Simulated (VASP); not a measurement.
# Ga4PN3 (Cm) in VASP: notebook

One crystal, Ga4PN3, is run at these levels: PBEsol, LDA; tasks: band structure.

Program: VASP 6.6.1. These are calculated values, not measurements. Logs are shortened: lines on timing, memory, paths and dates and some standing lists are left out, and cuts for length are marked.

## (1) The crystal as given

Symmetry: Cm, No. 8, monoclinic system. Conventional cell: a = 11.124 Å, b = 3.354 Å, c = 5.809 Å, α = 90.00°, β = 100.02°, γ = 90.00°. Ga (site symmetry m) is surrounded by 3 N at 2.05 Å and 1 P at 2.05 Å. Ga (site symmetry m) is surrounded by 3 N at 2.05 Å and 1 P at 2.05 Å. Around Ga (site symmetry m) lie 4 N at 2.05 Å. Ga (site symmetry m) is surrounded by 2 P at 2.05 Å and 2 N at 2.05 Å. N (site symmetry m) is surrounded by 4 Ga at 2.05 Å. N (site symmetry m) has 4 Ga at 2.05 Å as nearest neighbours. N (site symmetry m) has 4 Ga at 2.05 Å as nearest neighbours. P (site symmetry m) has 4 Ga at 2.05 Å as nearest neighbours.

The cell comes from a database or a generator and needn't be the stable form of this composition.

## (2) Band structure, PBEsol

Contents of INCAR:

```
ALGO = Fast ; EDIFF = 1E-7
ENCUT = 520 ; GGA = PS
ISIF = 2 ; ISMEAR = 0
KPAR = 2 ; LASPH = True
LCHARG = False ; LREAL = False
LWAVE = False ; NELM = 60
PREC = Accurate ; SIGMA = 0.02
```

Contents of KPOINTS:

```
k-points
0
Gamma
  8 8 5
```

Contents of POSCAR:

```
Ga4PN3
1.0
   -2.3715785800      2.3715785800      0.0000000000
   -2.3715785800     -4.7431571600      2.3715785800
    2.3715785800      2.3715785800      4.7431571600
Ga N P
4 3 1
Direct
    0.0000000000      0.0000000000      0.0000000000
    0.7500000000      0.5000000000      0.2500000000
    0.5000000000      0.0000000000      0.5000000000
    0.2500000000      0.5000000000      0.7500000000
    0.5625000000      0.1250000000      0.1875000000
    0.3125000000      0.6250000000      0.4375000000
    0.0625000000      0.1250000000      0.6875000000
    0.8125000000      0.6250000000      0.9375000000
```

Contents of KPOINTS_OPT:

```
path GYFLI,I1ZF1,YX1,XGN,MG
10
line-mode
reciprocal
 0.0000000000  0.0000000000  0.0000000000  G
 0.0000000000 -0.5000000000  1.0000000000  Y

 0.0000000000 -0.5000000000  1.0000000000  Y
 0.0000000000  0.2031250000  1.2812500000  F

 0.0000000000  0.2031250000  1.2812500000  F
 0.0000000000 -0.5000000000  0.5000000000  L

 0.0000000000 -0.5000000000  0.5000000000  L
 0.4687500000 -0.7343750000  0.5000000000  I

 0.5312500000 -0.2656250000 -0.5000000000  I1
 0.0000000000  0.0000000000 -0.5000000000  Z

 0.0000000000  0.0000000000 -0.5000000000  Z
 0.0000000000 -1.2031250000 -0.2812500000  F1

 0.0000000000 -0.5000000000  1.0000000000  Y
 0.3125000000 -0.6562500000  1.0000000000  X1

 0.6875000000 -0.3437500000  0.0000000000  X
 0.0000000000  0.0000000000  0.0000000000  G

 0.0000000000  0.0000000000  0.0000000000  G
 0.5000000000 -0.5000000000  0.5000000000  N

 0.5000000000 -0.5000000000  0.0000000000  M
 0.0000000000  0.0000000000  0.0000000000  G
```

Potentials or basis: VASP PAW PBE potentials, release 64 (Ga_d, N, P).

Command:

```bash
$ cat potpaw_PBE.64/Ga_d/POTCAR potpaw_PBE.64/N/POTCAR potpaw_PBE.64/P/POTCAR > POTCAR
$ mpirun -np 2 vasp_std > vasp.out
```

OUTCAR:

```text
EDIFF = 1E-7
   ENCUT = 520
   GGA = PS
   ISIF = 2
   ISMEAR = 0
   LASPH = True
   LREAL = False
   NELM = 60
   PREC = Accurate

 ion  position               nearest neighbor table
   1  0.000  0.000  0.000-   5 2.05   7 2.05   8 2.05   5 2.05
   2  0.750  0.500  0.250-   5 2.05   6 2.05   8 2.05   6 2.05
   3  0.500  0.000  0.500-   5 2.05   6 2.05   7 2.05   7 2.05
   4  0.250  0.500  0.750-   6 2.05   7 2.05   8 2.05   8 2.05
   5  0.562  0.125  0.188-   1 2.05   2 2.05   3 2.05   1 2.05
   6  0.312  0.625  0.438-   2 2.05   3 2.05   4 2.05   2 2.05
   7  0.062  0.125  0.688-   1 2.05   3 2.05   4 2.05   3 2.05
   8  0.812  0.625  0.938-   1 2.05   2 2.05   4 2.05   4 2.05

  LATTYP: Found a base centered monoclinic cell.
 ALAT       =    11.1236895473
 B/A-ratio  =     0.3015113446
 C/A-ratio  =     0.5222329679
 COS(beta)  =    -0.1740776560

  Lattice vectors:

 A1 = (  -4.7431571600,  -2.3715785800,   2.3715785800)
 A2 = (  -2.3715785800,  -4.7431571600,   2.3715785800)
 A3 = (   2.3715785800,   2.3715785800,   4.7431571600)

Analysis of symmetry for initial positions (statically):
=====================================================================
 Subroutine PRICEL returns:
 Original cell was already a primitive cell.

 Routine SETGRP: Setting up the symmetry group for a
 base centered monoclinic supercell.

 Subroutine GETGRP returns: Found  2 space group operations
 (whereof  2 operations were pure point group operations)
 out of a pool of  4 trial point group operations.

The static configuration has the point symmetry C_1h.

Analysis of symmetry for dynamics (positions and initial velocities):
=====================================================================
 Subroutine PRICEL returns:
 Original cell was already a primitive cell.

 Routine SETGRP: Setting up the symmetry group for a
 base centered monoclinic supercell.

 Subroutine GETGRP returns: Found  2 space group operations
 (whereof  2 operations were pure point group operations)
 out of a pool of  4 trial point group operations.

The dynamic configuration has the point symmetry C_1h.

 Subroutine INISYM returns: Found  2 space group operations
 (whereof  2 operations are pure point group operations),
 and found     1 'primitive' translations

----------------------------------------------------------------------------------------

                                     Primitive cell

  volume of cell :     106.7094

  direct lattice vectors                    reciprocal lattice vectors
    -2.371578580  2.371578580  0.000000000    -0.263537546  0.158122528  0.052707509
    -2.371578580 -4.743157160  2.371578580    -0.105415019 -0.105415019  0.105415019
     2.371578580  2.371578580  4.743157160     0.052707509  0.052707509  0.158122528

  length of vectors
     3.353918592  5.809157406  5.809157406     0.311821830  0.182584168  0.174811032

  position of ions in fractional coordinates (direct lattice)
     0.000000000  0.000000000  0.000000000
     0.750000000  0.500000000  0.250000000
     0.500000000  0.000000000  0.500000000
     0.250000000  0.500000000  0.750000000
     0.562500000  0.125000000  0.187500000
     0.312500000  0.625000000  0.437500000
     0.062500000  0.125000000  0.687500000
     0.812500000  0.625000000  0.937500000

  ion indices of the primitive-cell ions
   primitive index   ion index
                 1           1
                 2           2
                 3           3
                 4           4
                 5           5
                 6           6
                 7           7
                 8           8

----------------------------------------------------------------------------------------

 KPOINTS: k-points

Automatic generation of k-mesh.
 Grid dimensions read from file:
 generate k-points for:    8    8    5

 Generating k-lattice:

  Cartesian coordinates                     Fractional coordinates (reciprocal lattice)
    -0.032942193  0.019765316  0.006588439     0.125000000  0.000000000 -0.000000000
    -0.013176877 -0.013176877  0.013176877     0.000000000  0.125000000  0.000000000
     0.010541502  0.010541502  0.031624506     0.000000000 -0.000000000  0.200000000

  Length of vectors
     0.038977729  0.022823021  0.034962206

  Shift w.r.t. Gamma in fractional coordinates (k-lattice)
     0.000000000  0.000000000  0.000000000

 Subroutine IBZKPT returns following result:
 ===========================================

 Found     93 irreducible k-points:

 Following reciprocal coordinates:
            Coordinates               Weight
  0.000000  0.000000  0.000000      1.000000
  0.125000 -0.000000 -0.000000      4.000000
  0.250000 -0.000000 -0.000000      4.000000
  0.375000 -0.000000 -0.000000      4.000000
  0.500000 -0.000000 -0.000000      2.000000
  0.000000  0.125000  0.000000      2.000000
[... 16 lines left out ...]
  0.125000 -0.000000  0.200000      4.000000
  0.250000 -0.000000  0.200000      4.000000
 [... further k-points ...]
   k-points           NKPTS =     93   k-points in BZ     NKDIM =     93   number of bands    NBANDS=     43
   number of dos      NEDOS =    301   number of ions     NIONS =      8
   total plane-waves  NPLWV =  64512
   dimension x,y,z NGX =    28 NGY =   48 NGZ =   48
   dimension x,y,z NGXF=    56 NGYF=   96 NGZF=   96
   ions per type =               4   3   1
   NGX,Y,Z   is equivalent  to a cutoff of  13.88, 13.74, 13.74 a.u.
   NGXF,Y,Z  is equivalent  to a cutoff of  27.76, 27.47, 27.47 a.u.
 SYSTEM =  unknown system
   PREC   = accura    normal or accurate (medium, high low for compatibility)
   ISTART =      0    job   : 0-new  1-cont  2-samecut
   ICHARG =      2    charge: 1-file 2-atom 10-const
   ISPIN  =      1    spin polarized calculation?
   LNONCOLLINEAR =      F non collinear calculations
   LSORBIT =      F    spin-orbit coupling
   LASPH  =      T    aspherical Exc in radial PAW
   ENCUT  =  520.0 eV  38.22 Ry    6.18 a.u.   6.24 10.80 10.80*2*pi/ulx,y,z
   NELM   =     60;   NELMIN=  2; NELMDL= -5     # of ELM steps
   EDIFF  = 0.1E-06   stopping-criterion for ELM
   LREAL  =      F    real-space projection
   EDIFFG = 0.1E-05   stopping-criterion for IOM
   NSW    =      0    number of steps for IOM
   IBRION =     -1    ionic relax: 0-MD 1-quasi-New 2-CG
   NFREE  =      0    steps in history (QN), initial steepest desc. (CG)
   ISIF   =      2    stress and relaxation
   ISYM   =      2    0-nonsym 1-usesym 2-fastsym
   POTIM  = 0.5000    time-step for ionic-motion
   TEBEG  =    0.0;   TEEND  =   0.0 temperature during run
   PSTRESS=    0.0 pullay stress
   NELECT =      72.0000    total number of electrons
   NUPDOWN=      -1.0000    fix difference up-down
   EMIN   =  10.00;   EMAX   =-10.00  energy-range for DOS
   EFERMI =   0.00;   METHOD = LEGACY
   ISMEAR =     0;   SIGMA  =   0.02  broadening in eV -4-tet -1-fermi 0-gaus
   EFERMI_NEDOS =   21; number of points for ismear=-14 and -15
   IALGO  =     68    algorithm
   IMIX   =      4    mixing-type and parameters
     AMIX     =   0.40;   BMIX     =  1.00
     AMIX_MAG =   1.60;   BMIX_MAG =  1.00
  volume/ion in A,a.u.               =      13.34        90.01
  Fermi-wavevector in a.u.,A,eV,Ry     =   1.435880  2.713420 28.051831  2.061751
  Thomas-Fermi vector in A             =   2.555130
   LORBIT       =      0    0 simple, 1 ext, 2 COOP (PROOUT), +10 PAW based schemes
   GGA     = PS    functional components
   LHFCALC =     F    Hartree Fock is set to
   AEXX    =    0.0000 exact exchange contribution
   IVDW    =     0    specifies the selected vdW correction
   LEPSILON=     F    determine dielectric tensor
   LRPA    =     F    only Hartree local field effects (RPA)
 non-spin polarized calculation
 RMM-DIIS sequential band-by-band and
 Gauss-broadening in eV      SIGMA  =   0.02
  energy-cutoff  :      520.00
  volume of cell :      106.71
 maximum number of plane-waves:      2893
 NGX is ok and might be reduce to    28
   NGX = 13   NGY = 21   NGZ = 21

 number of electron      72.0000024 magnetization

 Free energy of the ion-electron system (eV)
  ---------------------------------------------------
  ext. energy  EPLUGINS =         0.00000000
  ---------------------------------------------------
  free energy    TOTEN  =       -46.01506091 eV

  energy without entropy =      -46.01506091  energy(sigma->0) =      -46.01506091

 E-fermi :   5.4132     XC(G=0): -11.3501

 val. band max:        5.2583788803   @ k =   0.0000   0.0000   0.0000
 cond. band min:       6.3535506593   @ k =   0.0000   0.0000   0.0000
 fundamental gap:      1.0951717790
 Fermi energy:         5.4131695517

 k-point     1 :       0.0000    0.0000    0.0000
  band No.  band energies     occupation
      1      -9.9480      2.00000
      2      -9.6660      2.00000
      3      -9.6246      2.00000
      4      -9.5745      2.00000
      5      -9.2375      2.00000
      6      -9.1308      2.00000
[... 35 lines left out ...]
     42      11.8726      0.00000
     43      11.9792      0.00000

 k-point     2 :       0.1250   -0.0000   -0.0000
  band No.  band energies     occupation
      1      -9.8665      2.00000
      2      -9.6576      2.00000
      3      -9.6167      2.00000
      4      -9.5721      2.00000
      5      -9.2027      2.00000
      6      -9.1119      2.00000
[... 35 lines left out ...]
     42      11.3159      0.00000
     43      11.8214      0.00000

 k-point     3 :       0.2500   -0.0000   -0.0000
  band No.  band energies     occupation
      1      -9.7208      2.00000
      2      -9.6499      2.00000
      3      -9.6006      2.00000
      4      -9.5706      2.00000
      5      -9.1009      2.00000
      6      -9.0650      2.00000
[... 919 lines left out ...]
      6      -9.1018      2.00000
[... 35 lines left out ...]
     42      11.3891      0.00000
     43      11.6935      0.00000

 k-point    24 :       0.2500   -0.0000    0.2000
  band No.  band energies     occupation
      1      -9.7085      2.00000
      2      -9.6435      2.00000
      3      -9.6010      2.00000
      4      -9.5721      2.00000
      5      -9.1087      2.00000
      6      -9.0499      2.00000
[... 35 lines left out ...]
     42      11.4445      0.00000
     43      12.7679      0.00000

 [... further k-points ...]

------------------------ aborting loop because EDIFF is reached ----------------------------------------

  FORCE on cell =-STRESS in cart. coord.  units (eV):
  Direction    XX          YY          ZZ          XY          YZ          ZX
  --------------------------------------------------------------------------------------
  -------------------------------------------------------------------------------------
  Total        3.4946364      3.4946364      2.8736343     -0.3295977      0.0178737      0.0178738
  in kB       52.4698755     52.4698755     43.1459008     -4.9487124      0.2683634      0.2683645
  external PRESSURE =      49.3618839 kB  Pullay stress =       0.0000000 kB

 VOLUME and BASIS-vectors are now :
 -----------------------------------------------------------------------------
  energy-cutoff  :      520.00
  volume of cell :      106.71
      direct lattice vectors                 reciprocal lattice vectors
    -2.371578580  2.371578580  0.000000000    -0.263537546  0.158122528  0.052707509
    -2.371578580 -4.743157160  2.371578580    -0.105415019 -0.105415019  0.105415019
     2.371578580  2.371578580  4.743157160     0.052707509  0.052707509  0.158122528

 POSITION                                       TOTAL-FORCE (eV/Angst)
 -----------------------------------------------------------------------------------
      0.00000      0.00000      0.00000        -3.026938     -3.026938      3.045687
     -2.37158      0.00000      2.37158         3.065412      3.065412      3.069570
      0.00000      2.37158      2.37158        -0.004464     -0.004464     -0.007632
      0.00000      0.00000      4.74316        -0.041344     -0.041344     -5.981053
     -1.18579      1.18579      1.18579        -0.052989     -0.052989      0.281083
     -1.18579     -1.18579      3.55737         0.087665      0.087665      0.017540
      1.18579      1.18579      3.55737        -0.035453     -0.035453     -0.161606
     -1.18579      1.18579      5.92895         0.008111      0.008111     -0.263588
 -----------------------------------------------------------------------------------
    total drift:                                0.000201      0.000220     -0.000193

  FREE ENERGIE OF THE ION-ELECTRON SYSTEM (eV)
  ---------------------------------------------------
  free  energy   TOTEN  =       -46.0150609138 eV

  energy  without entropy=      -46.0150609138  energy(sigma->0) =      -46.01506091
```

Run time: 8.6 min. Hardware: 2 MPI ranks of Intel Xeon Platinum 8488C (Sapphire Rapids), shared host; peak memory 0.66 GiB.

Results:

- Free energy: -46.0151 eV
- Pressure: 4.9 GPa
- Largest force: 5.981 eV/Å
- Band gap on the k mesh: 1.10 eV, direct
- Band gap along the path: 1.10 eV, direct

Forces in eV/Å, atoms in the order of the input:
```
Ga  -3.027 -3.027  3.046
Ga   3.065  3.065  3.070
Ga  -0.004 -0.004 -0.008
Ga  -0.041 -0.041 -5.981
N   -0.053 -0.053  0.281
N    0.088  0.088  0.018
N   -0.035 -0.035 -0.162
P    0.008  0.008 -0.264
```

Levels at the corners of the path, in eV from the valence-band top:
```csv
point,band 34,band 35,band 36,band 37,band 38,band 39
Γ,-0.18,-0.12,0.00,1.10,2.90,3.95
Y,-0.89,-0.47,-0.29,1.94,2.25,2.98
Y,-0.89,-0.47,-0.29,1.94,2.25,2.98
F,-1.15,-0.87,-0.63,2.84,3.24,3.45
F,-1.15,-0.87,-0.63,2.84,3.24,3.45
L,-1.96,-0.91,-0.43,3.06,3.51,4.03
L,-1.96,-0.91,-0.43,3.06,3.51,4.03
I,-2.09,-1.52,-1.36,2.16,3.02,3.37
I1,-2.09,-1.52,-1.36,2.16,3.02,3.37
Z,-1.16,-0.93,-0.85,3.23,3.66,4.13
Z,-1.16,-0.93,-0.85,3.23,3.66,4.13
F1,-1.15,-0.87,-0.63,2.84,3.24,3.45
Y,-0.89,-0.47,-0.29,1.94,2.25,2.98
X1,-2.06,-1.60,-1.57,3.63,3.76,4.71
X,-2.06,-1.60,-1.57,3.63,3.76,4.71
Γ,-0.18,-0.12,0.00,1.10,2.90,3.95
Γ,-0.18,-0.12,0.00,1.10,2.90,3.95
N,-2.06,-1.14,-1.12,1.88,2.48,4.19
M,-2.74,-1.77,-1.66,3.41,4.76,4.88
Γ,-0.18,-0.12,0.00,1.10,2.90,3.95
```

Caveat: the PAW data sets were made with another functional, which shifts forces and pressure a little. Expect the measured gap to be larger: semilocal functionals such as PBEsol lack the derivative discontinuity.

[end of part 1 of 2]
